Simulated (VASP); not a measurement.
# HfO2 (Fm-3m) in VASP: G0W0 quasiparticle levels with PBEsol

Aim: the G0W0 quasiparticle levels of HfO2 with PBEsol.

Everything below comes from runs of VASP 6.6.1. Logs are shortened: lines on timing, memory, paths and dates and some standing lists are left out, and cuts for length are marked.

### 1 The cell of the first run

It takes space group Fm-3m (No. 225, cubic). The conventional cell has a = 5.115 Å, b = 5.115 Å, c = 5.115 Å, α = 90.00°, β = 90.00°, γ = 90.00°. Within 2.9 Å of Hf (site symmetry m-3m) lie 8 O at 2.21 Å. O (site symmetry -43m) has 4 Hf at 2.21 Å and 6 O at 2.56 Å within 2.9 Å.

### 2 G0W0 quasiparticle levels, PBEsol

The input, POSCAR:

```
HfO2
1.0
    0.0000000000      2.5575000000      2.5575000000
    2.5575000000      0.0000000000      2.5575000000
    2.5575000000      2.5575000000      0.0000000000
Hf O
1 2
Direct
    0.0000000000      0.0000000000      0.0000000000
    0.2500000000      0.2500000000      0.2500000000
    0.7500000000      0.7500000000      0.7500000000
```

The input, INCAR.step1:

```
SYSTEM = HfO2
  PREC = Accurate
  ENCUT = 500
  EDIFF = 1E-8
  ISMEAR = 0
  SIGMA = 0.01
  LREAL = .FALSE.
  LASPH = .TRUE.
  NELM = 100
  ALGO = Normal
  LWAVE = .TRUE.
  LCHARG = .FALSE.
  GGA = PS
```

The input, INCAR.step2:

```
SYSTEM = HfO2
  PREC = Accurate
  ENCUT = 500
  EDIFF = 1E-8
  ISMEAR = 0
  SIGMA = 0.01
  LREAL = .FALSE.
  LASPH = .TRUE.
  NELM = 1
  ALGO = Exact
  LWAVE = .TRUE.
  LCHARG = .FALSE.
  GGA = PS
  NBANDS = 52
  LOPTICS = .TRUE.
  ISTART = 1
```

The input, INCAR.step3:

```
SYSTEM = HfO2
  PREC = Accurate
  ENCUT = 500
  EDIFF = 1E-8
  ISMEAR = 0
  SIGMA = 0.01
  LREAL = .FALSE.
  LASPH = .TRUE.
  ALGO = EVGW0
  LWAVE = .FALSE.
  LCHARG = .FALSE.
  GGA = PS
  NELMGW = 1
  NBANDS = 52
  ENCUTGW = 80.0
  NOMEGA = 48
  PRECFOCK = Fast
  ISTART = 1
  NBANDSGW = 20
```

The input, KPOINTS:

```
regular mesh
0
G
  4 4 4
  0 0 0
```

Potentials or basis: VASP PAW PBE potentials, release 64 (Hf_sv_GW, O_GW).

Command:

```
> cat potpaw_PBE.64/Hf_sv_GW/POTCAR potpaw_PBE.64/O_GW/POTCAR > POTCAR
> cp INCAR.step1 INCAR
> mpirun -np 1 vasp_std > vasp.out
> cp INCAR.step2 INCAR
> mpirun -np 1 vasp_std > vasp.out
> cp INCAR.step3 INCAR
> mpirun -np 1 vasp_std > vasp.out
```

OUTCAR:

```text
SYSTEM = HfO2
   PREC = Accurate
   ENCUT = 500
   EDIFF = 1E-8
   ISMEAR = 0
   LREAL = .FALSE.
   LASPH = .TRUE.
   GGA = PS
   NELMGW = 1
   ENCUTGW = 80.0
   PRECFOCK = Fast
   ISTART = 1

 ion  position               nearest neighbor table
   1  0.000  0.000  0.000-   3 2.21   3 2.21   3 2.21   2 2.21   3 2.21   2 2.21   2 2.21   2 2.21

   2  0.250  0.250  0.250-   1 2.21   1 2.21   1 2.21   1 2.21
   3  0.750  0.750  0.750-   1 2.21   1 2.21   1 2.21   1 2.21

  LATTYP: Found a face centered cubic cell.
 ALAT       =     5.1150000000

  Lattice vectors:

 A1 = (   0.0000000000,   2.5575000000,   2.5575000000)
 A2 = (   2.5575000000,   0.0000000000,   2.5575000000)
 A3 = (   2.5575000000,   2.5575000000,   0.0000000000)

Analysis of symmetry for initial positions (statically):
=====================================================================
 Subroutine PRICEL returns:
 Original cell was already a primitive cell.

 Routine SETGRP: Setting up the symmetry group for a
 face centered cubic supercell.

 Subroutine GETGRP returns: Found 48 space group operations
 (whereof 48 operations were pure point group operations)
 out of a pool of 48 trial point group operations.

The static configuration has the point symmetry O_h .

Analysis of symmetry for dynamics (positions and initial velocities):
=====================================================================
 Subroutine PRICEL returns:
 Original cell was already a primitive cell.

 Routine SETGRP: Setting up the symmetry group for a
 face centered cubic supercell.

 Subroutine GETGRP returns: Found 48 space group operations
 (whereof 48 operations were pure point group operations)
 out of a pool of 48 trial point group operations.

The dynamic configuration has the point symmetry O_h .

 Subroutine INISYM returns: Found 48 space group operations
 (whereof 48 operations are pure point group operations),
 and found     1 'primitive' translations

----------------------------------------------------------------------------------------

                                     Primitive cell

  volume of cell :      33.4562

  direct lattice vectors                    reciprocal lattice vectors
     0.000000000  2.557500000  2.557500000    -0.195503421  0.195503421  0.195503421
     2.557500000  0.000000000  2.557500000     0.195503421 -0.195503421  0.195503421
     2.557500000  2.557500000  0.000000000     0.195503421  0.195503421 -0.195503421

  length of vectors
     3.616851186  3.616851186  3.616851186     0.338621859  0.338621859  0.338621859

  position of ions in fractional coordinates (direct lattice)
     0.000000000  0.000000000  0.000000000
     0.250000000  0.250000000  0.250000000
     0.750000000  0.750000000  0.750000000

  ion indices of the primitive-cell ions
   primitive index   ion index
                 1           1
                 2           2
                 3           3

----------------------------------------------------------------------------------------

 KPOINTS: regular mesh

Automatic generation of k-mesh.
 Grid dimensions read from file:
 generate k-points for:    4    4    4

 Generating k-lattice:

  Cartesian coordinates                     Fractional coordinates (reciprocal lattice)
    -0.048875855  0.048875855  0.048875855     0.250000000  0.000000000  0.000000000
     0.048875855 -0.048875855  0.048875855     0.000000000  0.250000000  0.000000000
     0.048875855  0.048875855 -0.048875855     0.000000000  0.000000000  0.250000000

  Length of vectors
     0.084655465  0.084655465  0.084655465

  Shift w.r.t. Gamma in fractional coordinates (k-lattice)
     0.000000000  0.000000000  0.000000000

 Subroutine IBZKPT returns following result:
 ===========================================

 Found      8 irreducible k-points:

 Following reciprocal coordinates:
            Coordinates               Weight
  0.000000  0.000000  0.000000      1.000000
  0.250000  0.000000  0.000000      8.000000
  0.500000  0.000000  0.000000      4.000000
  0.250000  0.250000  0.000000      6.000000
  0.500000  0.250000  0.000000     24.000000
 -0.250000  0.250000  0.000000     12.000000
  0.500000  0.500000  0.000000      3.000000
 -0.250000  0.500000  0.250000      6.000000
   k-points           NKPTS =      8   k-points in BZ     NKDIM =     64   number of bands    NBANDS=     52
   number of dos      NEDOS =    301   number of ions     NIONS =      3
   total plane-waves  NPLWV =  21952
   dimension x,y,z NGX =    28 NGY =   28 NGZ =   28
   dimension x,y,z NGXF=    56 NGYF=   56 NGZF=   56
   ions per type =               1   2
   NGX,Y,Z   is equivalent  to a cutoff of  12.87, 12.87, 12.87 a.u.
   NGXF,Y,Z  is equivalent  to a cutoff of  25.74, 25.74, 25.74 a.u.
 SYSTEM =  HfO2
   PREC   = accura    normal or accurate (medium, high low for compatibility)
   ISTART =      1    job   : 0-new  1-cont  2-samecut
   ICHARG =      0    charge: 1-file 2-atom 10-const
   ISPIN  =      1    spin polarized calculation?
   LNONCOLLINEAR =      F non collinear calculations
   LSORBIT =      F    spin-orbit coupling
   LASPH  =      T    aspherical Exc in radial PAW
   ENCUT  =  500.0 eV  36.75 Ry    6.06 a.u.   6.59  6.59  6.59*2*pi/ulx,y,z
   NELM   =     60;   NELMIN=  2; NELMDL=  0     # of ELM steps
   EDIFF  = 0.1E-07   stopping-criterion for ELM
   LREAL  =      F    real-space projection
   EDIFFG = 0.1E-06   stopping-criterion for IOM
   NSW    =      0    number of steps for IOM
   IBRION =     -1    ionic relax: 0-MD 1-quasi-New 2-CG
   NFREE  =      0    steps in history (QN), initial steepest desc. (CG)
   ISIF   =      0    stress and relaxation
   ISYM   =      3    0-nonsym 1-usesym 2-fastsym
   POTIM  = 0.5000    time-step for ionic-motion
   TEBEG  =    0.0;   TEEND  =   0.0 temperature during run
   PSTRESS=    0.0 pullay stress
   NELECT =      24.0000    total number of electrons
   NUPDOWN=      -1.0000    fix difference up-down
   EMIN   =  10.00;   EMAX   =-10.00  energy-range for DOS
   EFERMI =   0.00;   METHOD = LEGACY
   ISMEAR =     0;   SIGMA  =   0.01  broadening in eV -4-tet -1-fermi 0-gaus
   EFERMI_NEDOS =   21; number of points for ismear=-14 and -15
   IALGO  =     38    algorithm
   IMIX   =      4    mixing-type and parameters
     AMIX     =   0.40;   BMIX     =  1.00
     AMIX_MAG =   1.60;   BMIX_MAG =  1.00
  volume/ion in A,a.u.               =      11.15        75.26
  Fermi-wavevector in a.u.,A,eV,Ry     =   1.465502  2.769396 29.221160  2.147695
  Thomas-Fermi vector in A             =   2.581351
   LORBIT       =      0    0 simple, 1 ext, 2 COOP (PROOUT), +10 PAW based schemes
   GGA     = PS    functional components
   LHFCALC =     T    Hartree Fock is set to
   PRECFOCK=fast      Normal, Fast or Accurate (Low or Medium for compatibility)
   ENCUT4O =  -1.0   cutoff for four orbital integrals eV
   NKREDX  =     1    reduce k-point grid by
   NKREDY  =     1    reduce k-point grid by
   NKREDZ  =     1    reduce k-point grid by
   AEXX    =    1.0000 exact exchange contribution
   HFSCREEN=    0.0000 screening length (either q_TF or 0.3 A-1)
   HFSCREENC=   0.0000 screening length for correlation (either q_TF or 0.3 A-1)
   ENCUTFOCK=  -1.0 apply spherical cutoff to Coloumb kernel
   IVDW    =     0    specifies the selected vdW correction
   LEPSILON=     F    determine dielectric tensor
   LRPA    =     F    only Hartree local field effects (RPA)
   LRPAFORCE           =     F    calculate RPA forces
   ENCUTGW             =  80.0    cutoff for response function in eV
   ENCUTGWSOFT         =  64.0    soft cutoff for Coulomb kernel in GW response function in eV
   ENCUTLF             =  -1.0    cutoff for local field effects
   NELMGW              =     1    number of iterations in solving QP/BSE equation
   NELMHF              =     1    number of iterations in the inner HF iteration
   NKREDLFX            =     1    NKREDLFY  =   1   NKREDLFZ  =   1
 non-spin polarized calculation
 Gauss-broadening in eV      SIGMA  =   0.01
  energy-cutoff  :      500.00
  volume of cell :       33.46
 maximum number of plane-waves:       869
 NGX is ok and might be reduce to    28
  NGX = 16; NGY = 16; NGZ = 16
   NGX = 13   NGY = 13   NGZ = 13
 maximum number of plane-waves:        59
 NGX is ok and might be reduce to    14

 QP shifts <psi_nk| G(iteration)W_0 |psi_nk>: iteration 1
 for sc-GW calculations column KS-energies equals QP-energies in previous step
 and V_xc(KS)=  KS-energies - (<T + V_ion + V_H > + <T+V_H+V_ion>^1  + <V_x>^1)

 k-point   1 :       0.0000    0.0000    0.0000
  band No.  KS-energies  QP-energies   sigma(KS)   V_xc(KS)     V^pw_x(r,r')   Z            occupation Imag(sigma)

      1     -54.7266     -56.2066     -23.1063     -20.7284     -35.0389       0.6224       2.0000       1.9548
      2     -23.1837     -25.1031     -21.9232     -19.4351     -28.0040       0.7714       2.0000       0.6737
      3     -23.1837     -25.1031     -21.9232     -19.4351     -28.0040       0.7714       2.0000       0.6737
      4     -23.1837     -25.1031     -21.9232     -19.4351     -28.0040       0.7714       2.0000       0.6737
      5     -12.0222     -13.8825     -20.9645     -18.3330     -30.1653       0.7069       2.0000       1.5189
      6      -9.0227     -11.0085     -23.1112     -20.4098     -31.8783       0.7351       2.0000       1.2477
[... 12 lines left out ...]
     19      20.2446      21.3980      -9.0705     -10.4546      -4.2298       0.8333       0.0000      -0.4641
     20      20.2446      21.3980      -9.0705     -10.4546      -4.2298       0.8333       0.0000      -0.4641

 k-point   2 :       0.2500    0.0000    0.0000
  band No.  KS-energies  QP-energies   sigma(KS)   V_xc(KS)     V^pw_x(r,r')   Z            occupation Imag(sigma)

      1     -54.7206     -56.2093     -23.1137     -20.7327     -35.0385       0.6252       2.0000       1.9571
      2     -23.3860     -25.2838     -21.7794     -19.2859     -28.0718       0.7611       2.0000       0.7991
      3     -23.2066     -25.1331     -21.9165     -19.4187     -28.0135       0.7713       2.0000       0.6886
      4     -23.2066     -25.1331     -21.9165     -19.4187     -28.0135       0.7713       2.0000       0.6886
      5     -11.3496     -13.2455     -21.4286     -18.7784     -30.3916       0.7154       2.0000       1.4233
      6      -9.5404     -11.5028     -22.6938     -20.0161     -31.4846       0.7329       2.0000       1.2836
[... 12 lines left out ...]
     19      18.7216      19.8534     -10.9925     -12.3787      -6.1822       0.8164       0.0000      -0.4742
     20      22.1510      23.5399      -9.5843     -11.2641      -4.5656       0.8268       0.0000      -0.5766

 k-point   3 :       0.5000    0.0000    0.0000
  band No.  KS-energies  QP-energies   sigma(KS)   V_xc(KS)     V^pw_x(r,r')   Z            occupation Imag(sigma)

      1     -54.7147     -56.2104     -23.1209     -20.7373     -35.0380       0.6275       2.0000       1.9589
      2     -23.5755     -25.4662     -21.6527     -19.1552     -28.1313       0.7570       2.0000       0.9121
      3     -23.2294     -25.1607     -21.9104     -19.4025     -28.0242       0.7701       2.0000       0.7037
      4     -23.2294     -25.1607     -21.9104     -19.4025     -28.0242       0.7701       2.0000       0.7037
      5     -10.8142     -12.7005     -21.7684     -19.1274     -30.7880       0.7143       2.0000       1.4041
      6      -9.7709     -11.7370     -22.6377     -19.9579     -31.1871       0.7337       2.0000       1.2341
[... 12 lines left out ...]
     19      18.5413      19.7680     -13.1607     -14.6830      -8.3615       0.8058       0.0000      -0.4851
     20      25.1394      26.9257     -10.9154     -13.0970      -5.5573       0.8188       0.0000      -0.7134
[... 73 lines left out ...]
 k-point   7 :       0.5000    0.5000    0.0000
  band No.  KS-energies  QP-energies   sigma(KS)   V_xc(KS)     V^pw_x(r,r')   Z            occupation Imag(sigma)

      1     -54.7106     -56.2311     -23.1265     -20.7400     -35.0374       0.6371       2.0000       1.9599
      2     -23.5970     -25.4583     -21.6195     -19.1584     -28.1525       0.7563       2.0000       0.9216
      3     -23.2961     -25.2349     -21.8799     -19.3480     -28.0409       0.7657       2.0000       0.7477
      4     -23.2961     -25.2349     -21.8799     -19.3480     -28.0409       0.7657       2.0000       0.7477
      5     -10.3113     -12.2103     -22.1711     -19.5296     -31.1382       0.7189       2.0000       1.3547
      6      -9.9506     -11.9136     -22.5804     -19.9036     -31.0831       0.7333       2.0000       1.2269
[... 12 lines left out ...]
     19      19.7898      21.0467     -12.2877     -13.8477      -7.1951       0.8056       0.0000      -0.6007
     20      20.9988      22.2754     -10.9067     -12.4607      -5.6059       0.8215       0.0000      -0.8497

 k-point   8 :      -0.2500    0.5000    0.2500
  band No.  KS-energies  QP-energies   sigma(KS)   V_xc(KS)     V^pw_x(r,r')   Z            occupation Imag(sigma)

      1     -54.7106     -56.2351     -23.1266     -20.7400     -35.0376       0.6388       2.0000       1.9600
      2     -23.4494     -25.3478     -21.7449     -19.2495     -28.1000       0.7607       2.0000       0.8367
      3     -23.4494     -25.3478     -21.7449     -19.2495     -28.1000       0.7607       2.0000       0.8367
      4     -23.2982     -25.2328     -21.8747     -19.3446     -28.0363       0.7646       2.0000       0.7473
      5     -10.1264     -12.0541     -22.3828     -19.7232     -31.1095       0.7248       2.0000       1.2880
      6     -10.1264     -12.0541     -22.3828     -19.7232     -31.1095       0.7248       2.0000       1.2880
[... 12 lines left out ...]
     19      20.0333      21.1934     -12.9884     -14.4194      -7.9122       0.8107       0.0000      -0.5993
     20      21.9777      23.5829     -11.5542     -13.5378      -6.2680       0.8093       0.0000      -0.6677
```

Run time: 2.9 min. Hardware: 1 thread of Intel Xeon 8259CL, shared host; peak memory 0.29 GiB.

Results:

- Band gap on the k mesh, mean-field level: 3.59 eV, direct
- Quasiparticle gap: 5.07 eV
- Least direct quasiparticle gap: 5.07 eV

Caveat: the k points lie up to 0.53 Å⁻¹ apart; screening cutoff and mesh are small and nothing is extrapolated, so the quasiparticle values aren't converged; spin-orbit coupling is left out, which moves the levels of the heavy elements. A k mesh can miss the band edges.

Checking the settings:

A setting needs another look in the VASP run above. The frequency grid, with NOMEGA = 48 and OMEGAMAX left to VASP, is too coarse. By default VASP stretches the grid to reach the deepest valence level, and Hf_sv_GW holds deep semicore states, so few points are left for the transitions near the gap.

The run was repeated with these lines in the INCAR, all else as before:

```
NOMEGA = 96
OMEGAMAX = 30
```

A third run, with NOMEGA = 192, tests whether that is enough.

|  | first run | second run | third run |
| --- | --- | --- | --- |
| quasiparticle gap (eV) | 5.07 | 4.96 | 4.95 |

The coarse grid made the gap 0.11 eV wider than the second run's. Refining further moves it by only 0.01 eV, so about 4.95 eV is the value to keep from these settings. The k mesh, the bands and the response cutoff are unchanged, so this says nothing about their convergence.

All runs used VASP 6.6.1, the later ones in a build with local bug fixes that don't change this comparison. The second took 66 s on one core of an Intel Xeon 6975P-C, on a shared host.
